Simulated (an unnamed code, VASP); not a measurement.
**Cross-check of Na20Sc2Ge19O51 (glassy 63GeO2-33Na2O-3Sc2O3 (mol %)) between VASP and the unnamed code**

One calculation is typed for both programs; each brings its own data sets and cutoff. How far apart do they land? The structure shown is the end of the unnamed-code relaxation below.

Method: plane waves, with VASP 6.6.1 beside it; single point at PBE, in the unnamed code.

### 1. The structure

The cell holds 92 atoms: 19 Ge, 20 Na, 2 Sc and 51 O. Its edges and angles: a = 11.157 Å, b = 10.888 Å, c = 11.264 Å, α = 89.4°, β = 89.7°, γ = 88.2°. As first built, before any earlier steps moved the atoms: 92 atoms (19 Ge, 20 Na, 2 Sc, 51 O) placed at random at 3.5 g/cm^3, melted at 4000 K for 10 ps at fixed volume with the Morse and Coulomb pair potential with partial charges (Pedone, Malavasi, Menziani, Cormack and Segre, J. Phys. Chem. B 110, 11780 (2006)). Quenched from 4000 K to 300 K at 25 K/ps and fixed volume, held 10 ps at zero pressure, then minimised at fixed cell.

### 2. The unnamed code: relaxation, PBE

The unnamed code runs on its default PAW (the set named soft_2) files.

This run makes the geometry at which the two programs are then compared.

File input.yaml:

```yaml
crystal:
  lattice:
    - [11.15602, 0.17723, 0.0249]
    - [0.17723, 10.88647, 0.05359]
    - [0.0249, 0.05359, 11.26344]
  atoms:
    - { symbol: Ge, position: [0.72637, 0.52927, 0.60624] }
    - { symbol: Ge, position: [0.22857, 0.04728, 0.79656] }
    - { symbol: Ge, position: [0.44389, 0.95495, 0.21494] }
    - { symbol: Ge, position: [0.79795, 0.41546, 0.17091] }
    - { symbol: Ge, position: [0.14811, 0.98707, 0.27183] }
    - { symbol: Ge, position: [0.49466, 0.04388, 0.91712] }
    - { symbol: Ge, position: [0.71311, 0.55398, 0.9108] }
    - { symbol: Ge, position: [0.65683, 0.07797, 0.39172] }
    - { symbol: Ge, position: [0.89931, 0.87795, 0.39993] }
    - { symbol: Ge, position: [0.21103, 0.70987, 0.07481] }
    - { symbol: Ge, position: [0.45081, 0.72669, 0.88284] }
    - { symbol: Ge, position: [0.86094, 0.75925, 0.68749] }
    - { symbol: Ge, position: [0.33556, 0.52689, 0.70384] }
    - { symbol: Ge, position: [0.8089, 0.96411, 0.91277] }
    - { symbol: Ge, position: [0.32241, 0.39, 0.44333] }
    - { symbol: Ge, position: [0.23157, 0.42551, 0.1721] }
    - { symbol: Ge, position: [0.56926, 0.33369, 0.81254] }
    - { symbol: Ge, position: [0.12914, 0.1625, 0.53811] }
    - { symbol: Ge, position: [0.57296, 0.38405, 0.37991] }
    - { symbol: Na, position: [0.86582, 0.30884, 0.45183] }
    - { symbol: Na, position: [0.85478, 0.29891, 0.73128] }
    - { symbol: Na, position: [0.13165, 0.84299, 0.64598] }
    - { symbol: Na, position: [0.64048, 0.71369, 0.38418] }
    - { symbol: Na, position: [0.07032, 0.40375, 0.65242] }
    - { symbol: Na, position: [0.52163, 0.24368, 0.13735] }
    - { symbol: Na, position: [0.94192, 0.58536, 0.41989] }
    - { symbol: Na, position: [0.58494, 0.85835, 0.66457] }
    - { symbol: Na, position: [0.92158, 0.69638, 0.14105] }
    - { symbol: Na, position: [0.81555, 0.06348, 0.62893] }
    - { symbol: Na, position: [0.06739, 0.93266, 0.99614] }
[... 56 atom lines left out ...]
    - { symbol: O, position: [0.20211, 0.0451, 0.63228] }
    - { symbol: O, position: [0.79134, 0.89306, 0.76634] }
    - { symbol: O, position: [0.07733, 0.67846, 0.99612] }
    - { symbol: O, position: [0.51463, 0.21559, 0.93106] }
    - { symbol: O, position: [0.1925, 0.89755, 0.83915] }
    - { symbol: O, position: [0.38842, 0.08386, 0.79256] }
kpoints:
  mp_grid: { grid: [1, 1, 1] }
hamiltonian:
  xc: pbe
scf:
  occupations: { method: fermi_dirac, width: 0.05 }
output:
  forces: true
  eigenvalues: true
  stress: true
relax:
  f_tol: 0.05
  max_steps: 70
```

Started as:

```bash
dft run input.yaml --threads 4 --pin off --max-ram 8192MiB --backend cpu --events-out ev --progress --plain --runs-dir out
```

Numbers of over 12 decimals in the logs are rounded to 6 here.

What it wrote:

```text
Warning: output.stress: scf.convergence.dr2_threshold = 1e-7 eV (the SCF's general default) is looser than the 9.2e-9 eV advised for a printed stress (1e-10 eV for each atom of the cell: 92). What an SCF threshold leaves in a stress goes as its square root, and in the free energy as the threshold itself, and one threshold admits the most on a small cell: [figures from the program's tests cut] Every solve of this run  [...]
Engine: dft, x86_64-unknown-linux-gnu
Pseudopotentials: kind: paw
Pseudopotential: Ge, paw, valence charge 14, recommended cutoff 420 eV (normal), Ge.paw
Pseudopotential: Na, paw, valence charge 9, recommended cutoff 420 eV (normal), Na.paw
Pseudopotential: Sc, paw, valence charge 11, recommended cutoff 420 eV (normal), Sc.paw
Pseudopotential: O, paw, valence charge 6, recommended cutoff 420 eV (normal), O.paw
Functional definition: PBE
  parameter kappa = 0.804
  parameter beta = 0.066725
  exchange = pbe_x(kappa = kappa, mu = beta*pi^2/3)
  correlation = pbe_c(beta = beta)
Crystal: 92 atoms, lattice volume = 1367.549 Å³
Basis set: ecut = 420 eV, 26757 PW (Γ), exchange–correlation on 150×150×160 points (8 copies of the dense FFT grid, shifted against one another)
Bands: 479, of which v1, the nominal top of the filled ones, is band 387 counted from 1 (386 counted from 0)
Symmetry: 1 space group operations
Space group: P1 (ITA 1), of the structure as read, at distance tolerance 1.1e-4 Å
k-points: 1
Non-local potential: Ge, projectors of the file, l = 0: 2, l = 1: 2, l = 2: 3, l = 3: 1
Non-local potential: Na, projectors of the file, l = 0: 3, l = 1: 2, l = 2: 1
Non-local potential: Sc, projectors of the file, l = 0: 3, l = 1: 2, l = 2: 3, l = 3: 1
Non-local potential: O, projectors of the file, l = 0: 2, l = 1: 2, l = 2: 1
PAW form: soft (Blöchl's): semilocal exchange-correlation on the pseudo side does not see the compensation charge
PAW one-centre angular grid: Ge, 590 points (default); XC on 64 Gauss nodes
PAW one-centre angular grid: Na, 110 points (default); XC on 64 Gauss nodes
PAW one-centre angular grid: Sc, 590 points (default); XC on 64 Gauss nodes
PAW one-centre angular grid: O, 110 points (default); XC on 64 Gauss nodes
Initial density: superposition of atomic densities (neutral atoms: chi_scale 0, normalization atom), corrected by the library's trained network
Initial wavefunctions: pseudopotential atomic-orbital guess
Functional: x = pbe(κ = 0.804, μ = 0.219515), c = pbe(β = 0.066725)
SCF iter   1: F=—  HF=-144576.607461 eV  |F-HF|=—  |Δ(HF+E_count)|=         —  Δρ=2.21e-3  dr2=7.27e-2  ethr=1.77e-3  ⟨swp⟩=5.0  Hψ=1820  notcnv=0  defer=80
preconditioner: auto → Resta (q_TF=auto, 2.481 Å⁻¹)  ε∞=2.8  [insulator: Δε(μ)=1.847 eV  Ē_g=20.506 eV  σ=0.050 eV  W_gap=1.00  n_scr=358 (ndim 8)  ℏωp=27.1 eV  f_vac=0.199  D(μ)=0.00/eV (n_scr^D=0)  ε∞_Penn≈2.8]
SCF iter   2: F=—  HF=-144576.604683 eV  |F-HF|=—  |Δ(HF+E_count)|=   2.78e-3  Δρ=1.23e-3  dr2=1.52e-2  ethr=9.39e-6  ⟨swp⟩=2.0  Hψ=706  notcnv=0  defer=80
SCF iter   3: F=—  HF=-144576.604457 eV  |F-HF|=—  |Δ(HF+E_count)|=   2.27e-4  Δρ=5.52e-4  dr2=4.80e-3  ethr=1.96e-6  ⟨swp⟩=2.0  Hψ=580  notcnv=0  defer=80
SCF iter   4: F=—  HF=-144576.605312 eV  |F-HF|=—  |Δ(HF+E_count)|=   8.56e-4  Δρ=1.84e-4  dr2=5.17e-4  ethr=6.20e-7  ⟨swp⟩=2.0  Hψ=548  notcnv=0  defer=80
SCF iter   5: F=—  HF=-144576.605370 eV  |F-HF|=—  |Δ(HF+E_count)|=   5.78e-5  Δρ=1.11e-4  dr2=1.67e-4  ethr=6.68e-8  ⟨swp⟩=2.0  Hψ=588  notcnv=0  defer=80
SCF iter   6: F=-144576.605384 eV  HF=-144576.605382 eV  |F-HF|=2.11e-6  |Δ(HF+E_count)|=   1.16e-5  Δρ=3.18e-5  dr2=1.41e-5  ethr=8.07e-9  ⟨swp⟩=8.0  Hψ=2156  notcnv=0
SCF 1 converged in 6 iterations: F = -144576.605384 eV  dr2 = 1.41e-5
  greatest PAW one-centre occupation: 0.999 electrons in one spin orbital (limit 2), on the Na atom at site 33 (counted from 0), in its partial waves of l = 0
[...]
--- Relaxed structure (13 steps of the walk, 10 accepted, 0 SCFs on fresh bases) ---
  F+E_penalty+E_count = -144577.42649124 eV   max|allowed force component| = 2.808e-2 eV/Å
  atoms:
    - { symbol: Ge, position: [0.727260, 0.530010, 0.610197] }
    - { symbol: Ge, position: [0.226108, 0.052759, 0.800859] }
    - { symbol: Ge, position: [0.443809, 0.956825, 0.214497] }
    - { symbol: Ge, position: [0.794865, 0.407308, 0.174359] }
    - { symbol: Ge, position: [0.145916, 0.997176, 0.284986] }
    - { symbol: Ge, position: [0.494883, 0.044914, 0.917494] }
    - { symbol: Ge, position: [0.713140, 0.549330, 0.920782] }
    - { symbol: Ge, position: [0.654171, 0.077497, 0.393910] }
    - { symbol: Ge, position: [0.896387, 0.881342, 0.395680] }
    - { symbol: Ge, position: [0.211265, 0.698420, 0.067668] }
    - { symbol: Ge, position: [0.452161, 0.720137, 0.884867] }
    - { symbol: Ge, position: [0.858706, 0.773565, 0.674325] }
    - { symbol: Ge, position: [0.337396, 0.527209, 0.705281] }
    - { symbol: Ge, position: [0.810136, 0.968119, 0.908271] }
    - { symbol: Ge, position: [0.329386, 0.393839, 0.444973] }
    - { symbol: Ge, position: [0.235345, 0.417531, 0.173029] }
    - { symbol: Ge, position: [0.571456, 0.337797, 0.808520] }
    - { symbol: Ge, position: [0.133639, 0.172306, 0.542585] }
    - { symbol: Ge, position: [0.576198, 0.382331, 0.383043] }
    - { symbol: Na, position: [0.858284, 0.313504, 0.459257] }
    - { symbol: Na, position: [0.861584, 0.303383, 0.733038] }
    - { symbol: Na, position: [0.126749, 0.852651, 0.654233] }
    - { symbol: Na, position: [0.645445, 0.703612, 0.369109] }
    - { symbol: Na, position: [0.074828, 0.410992, 0.645502] }
    - { symbol: Na, position: [0.520180, 0.236371, 0.134388] }
    - { symbol: Na, position: [0.928501, 0.579654, 0.413947] }
    - { symbol: Na, position: [0.580270, 0.857886, 0.668811] }
    - { symbol: Na, position: [0.912990, 0.697546, 0.125518] }
    - { symbol: Na, position: [0.796991, 0.070900, 0.632486] }
    - { symbol: Na, position: [0.071133, 0.925225, 1.005169] }
    - { symbol: Na, position: [0.496425, 0.513976, 0.107884] }
    - { symbol: Na, position: [0.478130, 0.158479, 0.618660] }
    - { symbol: Na, position: [0.253680, 0.152569, 0.083037] }
    - { symbol: Na, position: [0.723877, 0.211772, 0.960274] }
    - { symbol: Na, position: [0.035850, 0.270478, 0.267174] }
    - { symbol: Na, position: [0.652619, 0.819325, 0.072355] }
    - { symbol: Na, position: [0.285288, 0.344091, 0.904322] }
    - { symbol: Na, position: [0.870751, 0.061219, 0.158123] }
    - { symbol: Na, position: [0.347263, 0.684052, 0.311646] }
    - { symbol: Sc, position: [0.020628, 0.577915, 0.848560] }
    - { symbol: Sc, position: [0.011332, 0.262438, 0.973586] }
    - { symbol: O, position: [0.648330, 0.497847, 0.743089] }
    - { symbol: O, position: [0.360427, 0.357414, 0.099867] }
    - { symbol: O, position: [0.649158, 0.501579, 0.471888] }
    - { symbol: O, position: [0.493895, 0.872250, 0.864344] }
    - { symbol: O, position: [0.637404, 0.393651, 0.226761] }
    - { symbol: O, position: [0.990218, 0.219721, 0.589153] }
    - { symbol: O, position: [0.732648, 0.700110, 0.606307] }
    - { symbol: O, position: [0.349618, 0.658995, 0.988535] }
    - { symbol: O, position: [0.872305, 0.470896, 0.592370] }
    - { symbol: O, position: [0.421923, 0.393673, 0.763009] }
    - { symbol: O, position: [0.079661, 0.071042, 0.162055] }
    - { symbol: O, position: [0.902868, 0.883440, 0.555921] }
    - { symbol: O, position: [0.891222, 0.429963, 0.291943] }
    - { symbol: O, position: [0.213063, 0.836113, 0.141612] }
    - { symbol: O, position: [0.660715, 0.239407, 0.721514] }
    - { symbol: O, position: [0.231136, 0.301383, 0.550504] }
    - { symbol: O, position: [0.321151, 0.528647, 0.546895] }
    - { symbol: O, position: [0.683474, 0.238053, 0.405262] }
    - { symbol: O, position: [0.164029, 0.172970, 0.892352] }
    - { symbol: O, position: [0.196388, 0.520834, 0.774488] }
    - { symbol: O, position: [0.656488, 0.011666, 0.954272] }
    - { symbol: O, position: [0.833815, 0.622288, 0.852964] }
    - { symbol: O, position: [0.116935, 0.346161, 0.095333] }
    - { symbol: O, position: [0.587557, 0.655493, 0.954357] }
[...]
- { symbol: O, position: [0.424961, 0.028957, 0.067131] }
    - { symbol: O, position: [0.214929, 0.380757, 0.328925] }
    - { symbol: O, position: [0.199622, 0.056480, 0.638820] }
    - { symbol: O, position: [0.788952, 0.893880, 0.764972] }
    - { symbol: O, position: [0.078125, 0.667854, 0.990797] }
    - { symbol: O, position: [0.517047, 0.214135, 0.924438] }
    - { symbol: O, position: [0.182457, 0.908070, 0.839646] }
    - { symbol: O, position: [0.387551, 0.075356, 0.795811] }
```

The job ended after 2.7 min (4 threads of Intel Xeon Platinum 8375C at 2.90GHz (Ice Lake), shared host; peak memory 2.2 GiB).

Reading the cycles: dr2 is the Hartree energy of the density residual (eV), the measure of convergence; HF is the Harris–Foulkes estimate of the energy, which meets the free energy F at convergence.

### 3. VASP: single point, PBE

The same cell, functional, mesh and smearing now go to VASP, with its own data sets and cutoff.

Lines of VASP's logs that name or quote its potential files are left out.

File INCAR:

```
SYSTEM = Na20Sc2Ge19O51
PREC = Accurate
ENCUT = 520
EDIFF = 1E-05
NELM = 100
ISMEAR = -1
SIGMA = 0.05
LREAL = Auto
ALGO = Fast
GGA = PE
NBANDS = 431
LASPH = .TRUE.
LORBIT = 11
LWAVE = .FALSE.
LCHARG = .FALSE.
ISIF = 2
```

File POSCAR:

```
Na20Sc2Ge19O51
1.0
   11.1560200000      0.1772300000      0.0249000000
    0.1772300000     10.8864700000      0.0535900000
    0.0249000000      0.0535900000     11.2634400000
Ge Na Sc O
19 20 2 51
Direct
    0.7272600000      0.5300100000      0.6102000000
    0.2261100000      0.0527600000      0.8008600000
    0.4438100000      0.9568300000      0.2145000000
    0.7948700000      0.4073100000      0.1743600000
    0.1459200000      0.9971800000      0.2849900000
    0.4948800000      0.0449100000      0.9174900000
    0.7131400000      0.5493300000      0.9207800000
    0.6541700000      0.0775000000      0.3939100000
    0.8963900000      0.8813400000      0.3956800000
    0.2112600000      0.6984200000      0.0676700000
    0.4521600000      0.7201400000      0.8848700000
    0.8587100000      0.7735700000      0.6743200000
    0.3374000000      0.5272100000      0.7052800000
    0.8101400000      0.9681200000      0.9082700000
    0.3293900000      0.3938400000      0.4449700000
    0.2353500000      0.4175300000      0.1730300000
    0.5714600000      0.3378000000      0.8085200000
    0.1336400000      0.1723100000      0.5425800000
    0.5762000000      0.3823300000      0.3830400000
    0.8582800000      0.3135000000      0.4592600000
    0.8615800000      0.3033800000      0.7330400000
    0.1267500000      0.8526500000      0.6542300000
    0.6454500000      0.7036100000      0.3691100000
    0.0748300000      0.4109900000      0.6455000000
    0.5201800000      0.2363700000      0.1343900000
    0.9285000000      0.5796500000      0.4139500000
    0.5802700000      0.8578900000      0.6688100000
    0.9129900000      0.6975500000      0.1255200000
    0.7969900000      0.0709000000      0.6324900000
    0.0711300000      0.9252300000      0.0051700000
[... 56 atom lines left out ...]
    0.1996200000      0.0564800000      0.6388200000
    0.7889500000      0.8938800000      0.7649700000
    0.0781200000      0.6678500000      0.9908000000
    0.5170500000      0.2141300000      0.9244400000
    0.1824600000      0.9080700000      0.8396500000
    0.3875500000      0.0753600000      0.7958100000
```

File KPOINTS:

```
Automatic mesh
0
Gamma
1 1 1
0 0 0
```

Potentials, in the order of the species: Ge_d, Na_pv, Sc_sv and O (PBE family, release 64).

Started as:

```bash
export OMP_NUM_THREADS=5
mpirun -np 1 vasp_gam
```

What it wrote:

```text
[banner, memory and clock lines left out]
running    1 mpi-ranks, on    1 nodes
[...]
Offloading initialized ...    1 GPUs detected
[...]
LDA part: xc-table for (Slater+PW92), standard interpolation
 POSCAR, INCAR and KPOINTS ok, starting setup
[...]
entering main loop
       N       E                     dE             d eps       ncg     rms          rms(c)
DAV:   1     0.211382331374E+05    0.21138E+05   -0.28114E+05  1053   0.398E+03
DAV:   2     0.551614869123E+04   -0.15622E+05   -0.14498E+05   870   0.117E+03
DAV:   3     0.571163278630E+03   -0.49450E+04   -0.46787E+04   862   0.409E+02
DAV:   4    -0.522866897759E+03   -0.10940E+04   -0.10404E+04  1013   0.184E+02
[...]
RMM:  23    -0.538432488650E+03   -0.23121E-04   -0.25062E-04   979   0.142E-02    0.395E-03
RMM:  24    -0.538432498743E+03   -0.10093E-04   -0.11400E-04   872   0.967E-03    0.341E-03
RMM:  25    -0.538432502355E+03   -0.36118E-05   -0.55760E-05   809   0.869E-03
   1 F= -.53843250E+03 E0= -.53843250E+03  d E =-.103209E-07
```

OUTCAR, selected parts (step 3):

```text
  FREE ENERGIE OF THE ION-ELECTRON SYSTEM (eV)
  ---------------------------------------------------
  free  energy   TOTEN  =      -538.4325023552 eV

  energy  without entropy=     -538.4325023449  energy(sigma->0) =     -538.43250235
```

The run ends at a pressure of -2.29 GPa, with forces up to 0.099 eV/Å.

### 4. Side by side

Known differences besides the PAW data sets themselves: the data sets hold 774 valence electrons in the unnamed code (default PAW (the set named soft_2) files) and 734 in VASP; the cutoff is 420 eV in the unnamed code and 520 eV in VASP (PREC = Accurate, projectors in real space). Total energies have different zeros and are not compared.

The two programs side by side:

| quantity | unnamed code | VASP | difference |
| --- | --- | --- | --- |
| pressure (GPa) | -2.27 | -2.29 | +0.02 |
| gap on the k mesh (eV) | 2.030 | 2.005 | +0.025 |

At this near-relaxed geometry the largest component of a force difference is 97 meV/Å.

### 5. Further runs

The difference is large enough to ask for its cause, so further runs change the set-up of one program at a time, as the table lists.

```
                                                                                run  r.m.s. force difference (meV/Å)
                                                                           as above                               14
VASP with the data sets Ge_d_GW, Na_sv_GW, Sc_sv_GW and O_GW and a cutoff of 670 eV                               12
         VASP with the data sets Ge_h, Na_pv, Sc_sv and O_h and a cutoff of 1230 eV                               34
```

### 6. Outcome

| Item | Value |
| --- | --- |
| r.m.s. force difference (single point, PBE) | 14 meV/Å |

What this shows: The r.m.s. force difference is 14 meV/Å (single point, PBE), beyond the 12 meV/Å picked in this series as the mark of a large difference. For single point, PBE: no further run halves the r.m.s. force difference (one raises it to 34 meV/Å). How closely two codes agree says nothing of how well the functional describes the real material.

### A check: projectors in real space

The input of VASP's single point of Na20Sc2Ge19O51 at PBE with ENCUT = 1230 has LREAL = Auto at a cutoff of 1230 eV. Projectors in real space are an approximation, made from tables in the data sets that end at a certain wave vector. This cutoff goes past that end. A repeat of the run shows the one line in which VASP says so:

```text
WARNING: PSMAXN for non-local potential too small
```

The rerun applies the projectors in reciprocal space. Changes to INCAR:

```diff
-LREAL = Auto
+LREAL = .FALSE.
```

VASP rounds the bands to 448 for these ranks. The runs of the test:

| run | LREAL | largest force (eV/Å) |
| --- | --- | --- |
| first run | Auto | 0.141 |
| rerun | off | 0.139 |

The rerun's log has the line on PSMAXN too, since the cutoff is the same. The first run was on 1 × NVIDIA H100 80GB HBM3 (shared with other runs) with 1 MPI rank × 5 threads of AMD EPYC 7R13 (Zen 3), shared host. The rerun used another build of VASP 6.6.1, on 32 MPI ranks of AMD EPYC (Zen 4) in a virtual machine, shared host.

The largest force goes from 0.141 to 0.139 eV/Å (-1.1 %). Single force components change by up to 0.006 eV/Å. The other numbers above are still those of the first settings.

Beside the unnamed code, whose run is unchanged (differences are the unnamed code less VASP):

| quantity | unnamed code | VASP, first | VASP, rerun | difference, first | difference, rerun |
| --- | --- | --- | --- | --- | --- |
| pressure (GPa) | -2.27 | -1.91 | -1.91 | -0.36 | -0.36 |

The r.m.s. difference from the unnamed code's forces goes from 34 to 34 meV/Å.

[Lines on the potential files, build, host, timing and source positions are cut from VASP's logs without a mark.]

[Logs are printed without paths, hosts, clocks, repeated set-up lines and the standing remarks that a program may print on its own settings, such as how far it seeks lower states.]

[Hosts, paths, dates, database ids (printed as entryN), source tags and the programs' standing remarks are cut or masked in the printed files.]
